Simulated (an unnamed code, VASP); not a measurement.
# Cross-check of WSe2 between VASP and the unnamed code, part 2 of 2

Wanted: the spread between two codes on one cell, functional and k mesh. The cell is taken from a series of runs on this material, whose earlier steps may have relaxed, scaled, displaced or heated it; both programs get it as it stands.

VASP 6.6.1 and the unnamed code.

So far: Starting point; VASP: zone-centre phonons, PBEsol with D3(BJ).

### Step 3. The unnamed code: zone-centre phonons, PBEsol with D3(BJ)

Level of this step: the unnamed code beside VASP: Kohn-Sham DFT, plane waves, PBEsol with D3(BJ) (unnamed code).

The unnamed code runs on its PAW soft_1 files.

The same cell, functional and mesh now go to the unnamed code, which takes its cutoff from its data sets.

input.yaml reads:

```yaml
crystal:
  lattice:
    - [3.2353641047, 0.0, 0.0]
    - [-1.6176820523, 2.8019075052, 0.0]
    - [0.0, 0.0, 43.44003464]
  atoms:
    - { symbol: W, position: [0.3333333333, 0.6666666667, 0.2256647761] }
    - { symbol: Se, position: [0.6666666667, 0.3333333333, 0.1869695195] }
    - { symbol: Se, position: [0.6666666667, 0.3333333333, 0.2643756176] }
    - { symbol: W, position: [0.6666666667, 0.3333333333, 0.368717807] }
    - { symbol: Se, position: [0.3333333333, 0.6666666667, 0.3300069655] }
    - { symbol: Se, position: [0.3333333333, 0.6666666667, 0.4074130637] }
  periodic: [true, true, false]
kpoints:
  mp_grid: { grid: [9, 9, 1] }
hamiltonian:
  xc: pbesol
  dispersion: d3bj
  pseudopotentials: { kind: paw, paw: { folder: soft_1 }, xc_functional: pbe }
scf:
  occupations: { method: fixed }
output:
  eigenvalues: true
phonons:
  method: dfpt
```

The run is started by

```sh
dft run input.yaml --threads 8 --pin off --max-ram 20480MiB --backend cpu --events-out ev --progress --plain --runs-dir out
```

Numbers of over 12 decimals in the logs are rounded to 6 here.

Output:

```text
Warning: crystal.symmetry: narrowed to the stabiliser of the run's FFT grids — unitary ops 12 → 6. A phonons.method: dfpt run fills in the rows of the dynamical matrix that it does not solve by its symmetry operations, which is exact only for operations that map its FFT grids onto themselves: filled in by any other, the frequencies could depend on the order in which like atoms are typed, or, by more than the grids' own error, on where the crystal sits among the grids' points. Excluded: 6 operations. The run can therefore solve more perturbations, solve them on more k-points, or both, and cost more. [rest of the remark cut]
Engine: dft, aarch64-unknown-linux-gnu
Pseudopotentials: kind: paw
Pseudopotential: W, paw, valence charge 14, recommended cutoff 420 eV (normal), soft_1/W.paw
Pseudopotential: Se, paw, valence charge 16, recommended cutoff 420 eV (normal), soft_1/Se.paw
Functional definition: PBEsol
  exchange = pbesol_x
  correlation = pbesol_c
Crystal: 6 atoms, lattice volume = 393.792 Å³
Basis set: ecut = 420 eV, 7813 PW (Γ), exchange–correlation on 48×48×600 points (8 copies of the dense FFT grid, shifted against one another)
Bands: 56, of which v1, the nominal top of the filled ones, is band 46 counted from 1 (45 counted from 0)
Symmetry: 12 space group operations
k-points: 25 of 81 (irreducible under 2 space group operations, time reversal used)
Non-local potential: W, projectors of the file, l = 0: 3, l = 1: 2, l = 2: 2, l = 3: 1
Non-local potential: Se, projectors of the file, l = 0: 2, l = 1: 2, l = 2: 3, l = 3: 1
PAW form: soft (Blöchl's): semilocal exchange-correlation on the pseudo side does not see the compensation charge
PAW frozen core: W, regenerated for the run's functional, and the local potential with it (the file was generated under x = pbe(κ = 0.804, μ = 0.219515), c = pbe(β = 0.066725))
PAW frozen core: Se, regenerated for the run's functional, and the local potential with it (the file was generated under x = pbe(κ = 0.804, μ = 0.219515), c = pbe(β = 0.066725))
PAW one-centre angular grid: W, 590 points (default); XC on 64 Gauss nodes
PAW one-centre angular grid: Se, 590 points (default); XC on 64 Gauss nodes
Initial density: superposition of atomic densities (neutral atoms: chi_scale 0, normalization atom)
Initial wavefunctions: pseudopotential atomic-orbital guess
Functional: x = pbesol(κ = 0.804, μ = 0.123457), c = pbesol(β = 0.046)
iter 1 solved again at ethr=2.74e-3 eV; its pass at ethr=3.10e-3 eV (dr2=2.52e0 eV) is discarded
SCF iter   1: F=—  HF=-42218.497394 eV  |F-HF|=—  |Δ(HF+E_count)|=         —  Δρ=1.87e-2  dr2=2.52e0  ethr=2.74e-3  ⟨swp⟩=1.6  Hψ=7772  notcnv=0  defer=152
preconditioner: auto → Resta (q_TF=auto, 2.141 Å⁻¹)  ε∞=2.5  [insulator: Δε(μ)=1.282 eV  Ē_g=9.301 eV  n_scr=28 (ndim 8)  ℏωp=11.2 eV  f_vac=0.695  ε∞_Penn≈2.5  vacuum switching on, ρ_ref=6.3e-3 e/Å³]
SCF iter   2: F=—  HF=-42217.898103 eV  |F-HF|=—  |Δ(HF+E_count)|=   5.99e-1  Δρ=1.07e-2  dr2=4.58e-1  ethr=2.74e-3  ⟨swp⟩=3.2  Hψ=2245  notcnv=0  defer=178
SCF iter   3: F=—  HF=-42217.833305 eV  |F-HF|=—  |Δ(HF+E_count)|=   6.48e-2  Δρ=5.38e-3  dr2=3.59e-1  ethr=4.98e-4  ⟨swp⟩=3.9  Hψ=2697  notcnv=0  defer=200
SCF iter   4: F=—  HF=-42217.781831 eV  |F-HF|=—  |Δ(HF+E_count)|=   5.15e-2  Δρ=1.69e-3  dr2=2.80e-2  ethr=3.90e-4  ⟨swp⟩=3.0  Hψ=1909  notcnv=0  defer=198
SCF iter   5: F=—  HF=-42217.784678 eV  |F-HF|=—  |Δ(HF+E_count)|=   2.85e-3  Δρ=1.12e-3  dr2=5.15e-2  ethr=3.04e-5  ⟨swp⟩=4.3  Hψ=2371  notcnv=0  defer=200
SCF iter   6: F=—  HF=-42217.780421 eV  |F-HF|=—  |Δ(HF+E_count)|=   4.26e-3  Δρ=2.40e-4  dr2=2.69e-4  ethr=3.04e-5  ⟨swp⟩=3.6  Hψ=1811  notcnv=0  defer=200
SCF iter   7: F=—  HF=-42217.780634 eV  |F-HF|=—  |Δ(HF+E_count)|=   2.13e-4  Δρ=8.39e-5  dr2=2.89e-5  ethr=2.93e-7  ⟨swp⟩=4.0  Hψ=3214  notcnv=0  defer=200
SCF iter   8: F=—  HF=-42217.780623 eV  |F-HF|=—  |Δ(HF+E_count)|=   1.09e-5  Δρ=1.78e-5  dr2=1.15e-6  ethr=3.15e-8  ⟨swp⟩=3.6  Hψ=2958  notcnv=0  defer=193
SCF iter   9: F=—  HF=-42217.780459 eV  |F-HF|=—  |Δ(HF+E_count)|=   1.65e-4  Δρ=7.99e-6  dr2=2.04e-7  ethr=1.25e-9  ⟨swp⟩=3.9  Hψ=3269  notcnv=0  defer=170
SCF iter  10: F=—  HF=-42217.780459 eV  |F-HF|=—  |Δ(HF+E_count)|=   7.98e-8  Δρ=2.08e-6  dr2=2.82e-8  ethr=2.22e-10  ⟨swp⟩=3.4  Hψ=2956  notcnv=0  defer=160
SCF iter  11: F=—  HF=-42217.780459 eV  |F-HF|=—  |Δ(HF+E_count)|=   4.36e-8  Δρ=3.81e-7  dr2=8.60e-10  ethr=3.07e-11  ⟨swp⟩=4.3  Hψ=3134  notcnv=0  defer=160
SCF iter  12: F=-42217.780459 eV  HF=-42217.780459 eV  |F-HF|=1.38e-9  |Δ(HF+E_count)|=   3.81e-9  Δρ=9.27e-8  dr2=6.53e-11  ethr=1.00e-12  ⟨swp⟩=29.7  Hψ=14813  notcnv=0
SCF 1 converged in 12 iterations: F = -42217.780459 eV  dr2 = 6.53e-11
  greatest PAW one-centre occupation: 1.000 electrons in one spin orbital (limit 2), on the Se atom at site 4 (counted from 0), in its partial waves of l = 2
DFPT response loops at Γ: preconditioner auto → none (the input reference at scf.mixing.eps_inf says where Resta's filter doesn't serve); β = 0.50; Broyden in place of MSR1
SCF converged after 12 iterations
Free energy (F): -42217.780459 eV
Harris-Foulkes:  -42217.780459 eV  (|F-HF|=1.38e-9)
Internal energy: -42217.780459 eV  (E = F + TS)
E sigma→0 (E₀):  -42217.780459 eV
Fermi energy:    -4.861643 eV
--- Per-component energies (eV) ---
  E_band       = -3318.968703
  E_kinetic    = 1294.232465
  E_local      = -594076.693153  (includes V_loc(G=0)·N_el)
  E_nonlocal   = -1455.890215
  E_hartree    = 296416.114461
  E_xc         = -873.545594
  E_vxc        = -828.176542  (∫ρ·V_xc dr)
  E_paw        = -25247.278123  (= ΣΔE_a)
  E_vpaw       = -1084.667951  (= ΣTr[D̂ρ^β])
  E_aug_tail   = -0.001161  (compensation charges beyond the density's cutoff)
  E_ewald      = 281723.083133
  E_disp       = -2.279795  (pairwise vdW)
  E_core_change = 4.477523  (= ΣΔE_core)
  E_smearing   = -0.000000  (= −TS)
  E_closure    = -0.000000  (closes the sum)
  Σ components = -42217.780459   (vs F -42217.780459, Δ=0.00e0)
--- Band table (eV; the first three rows and the last of 25) ---
  k-point 0: bands = [... 42 lower, -6.1871, -6.1871, -5.8292, -4.8616, -2.0383, -2.0383, -1.9512 (-1.9512°), -1.9512 (-1.9512°), ... 6 higher]
  k-point 1: bands = [... 42 lower, -6.3359, -6.1355, -5.8130, -5.1489, -2.5345, -2.4172, -2.3324, -2.2120, ... 6 higher]
  k-point 2: bands = [... 42 lower, -6.6831, -6.4799, -6.0570, -5.9468, -3.3092, -2.8620, -2.6189, -2.3977, ... 6 higher]
  k-point 24: bands = [... 42 lower, -6.9736, -6.7634, -5.8115, -5.7148, -3.5439, -2.8967, -2.4372, -2.1766, ... 6 higher]
  ° read free of the cell's end (the report's vacuum.weakly_bound_levels)
--- Phonons (Γ-DFPT): 12 representative perturbations + reference, on 25 of 81 k-points (Σ response iterations 53) ---
  ASR residual: 2.649e-4 → 0.000e0 eV/Å²; symmetrization residual: 4.926e-5 eV/Å²
  The last average, over the group as it would stand without the narrowing to the FFT grids, took up to 2.513e-5 eV/Å² of the zone centre's force constants
  pairwise dispersion correction: d3bj (s6 = 1.0, s8 = 2.9491, a1 = 0.4466, a2_bohr = 6.1742), with the weights of each atom's references fixed at the reference crystal's, and the forces and stress that the weights' published response gives there kept as a pressure on the atom's counted neighbours (hamiltonian.dispersion)
  ASR residual per site (eV/Å²): 2.65e-4 8.01e-6 4.40e-5 2.34e-4 1.50e-5 4.15e-5
  Γ frequencies (cm⁻¹): 0.00 0.00 0.00 23.58 23.58 38.78 175.15 175.15 176.95 176.95 249.30 249.30 249.47 249.47 250.08 254.00 311.63 312.73
  non-analytic LO–TO correction: not included (Born effective charges unavailable; polar crystals: no LO–TO splitting at Γ)
```

Run time: 2.3 min. Hardware: 8 threads of Arm Neoverse V1, shared host; peak memory 2.6 GiB.

### Step 4. Side by side

Known differences besides the potentials themselves: fixed occupations in the unnamed code, narrow Gaussian smearing in VASP; the unnamed code cuts the interaction across the vacuum, VASP repeats the sheet with a dipole correction (LDIPOL); the data sets hold 92 valence electrons in the unnamed code (on its PAW soft_1 files) and 36 in VASP; the cutoff is 420 eV in the unnamed code and 600 eV in VASP; the unnamed code makes its cores anew for this functional, VASP keeps those of its PBE data sets; the unnamed code takes the dispersion share of the force constants at frozen C6 weights, VASP differentiates the full forces; VASP uses finite displacements, the unnamed code perturbation theory. Total energies have different zeros and are not compared.

Compared:

| quantity | unnamed code | VASP | difference |
| --- | --- | --- | --- |
| optical mode 1 to 2 (cm⁻¹) | 23.6 | 23.5 | 0.0 |
| optical mode 3 (cm⁻¹) | 38.8 | 38.7 | +0.1 |
| optical mode 4 to 5 (cm⁻¹) | 175.2 | 175.8 | -0.36 % |
| optical mode 6 to 7 (cm⁻¹) | 176.9 | 177.6 | -0.35 % |
| optical mode 8 to 9 (cm⁻¹) | 249.3 | 250.0 | -0.29 % |
| optical mode 10 to 11 (cm⁻¹) | 249.5 | 250.2 | -0.29 % |
| optical mode 12 (cm⁻¹) | 250.1 | 252.7 | -1.02 % |
| optical mode 13 (cm⁻¹) | 254.0 | 256.5 | -0.98 % |
| optical mode 14 (cm⁻¹) | 311.6 | 312.5 | -0.27 % |
| optical mode 15 (cm⁻¹) | 312.7 | 313.6 | -0.27 % |

Modes are paired by rising frequency, not by their patterns, so a pair may set unlike modes beside each other; they are those without the splitting of longitudinal modes. Where the cell holds vacuum, a pressure given here is an average over it and none of the material.

### Step 5. Outcome

```yaml
r_m_s_difference_of_the_optical_zone_centre_modes_each_program_s_sorted_by_frequency_zone_centre_phonons_pbesol_with_d3_bj: 1.1 cm⁻¹
difference_in_optical_mode_12_zone_centre_phonons_pbesol_with_d3_bj: -1.0 %
```

In words: The r.m.s. difference of the optical zone-centre modes, each program's sorted by frequency is 1.1 cm⁻¹ (zone-centre phonons, PBEsol with D3(BJ)). The data sets hold unlike numbers of valence electrons (92 in the unnamed code and 36 in VASP), so part of the differences may come from the potentials. Among the rows given in per cent, the largest difference of the zone-centre phonons, PBEsol with D3(BJ) pair is in optical mode 12, -1.0 %. Such differences can come from data sets, numerical settings and the points named under the comparisons, not from the functional's error against experiment.

[Lines on the potential files, build, host, timing and source positions are cut from VASP's logs without a mark.]

[Logs are printed without paths, hosts, clocks, repeated set-up lines and the standing remarks that a program may print on its own settings, such as how far it seeks lower states.]

[Hosts, paths, dates, database ids (printed as entryN), source tags and the programs' standing remarks are cut or masked in the printed files.]

[VASP runs that did not converge can be left out without a line of their own.]
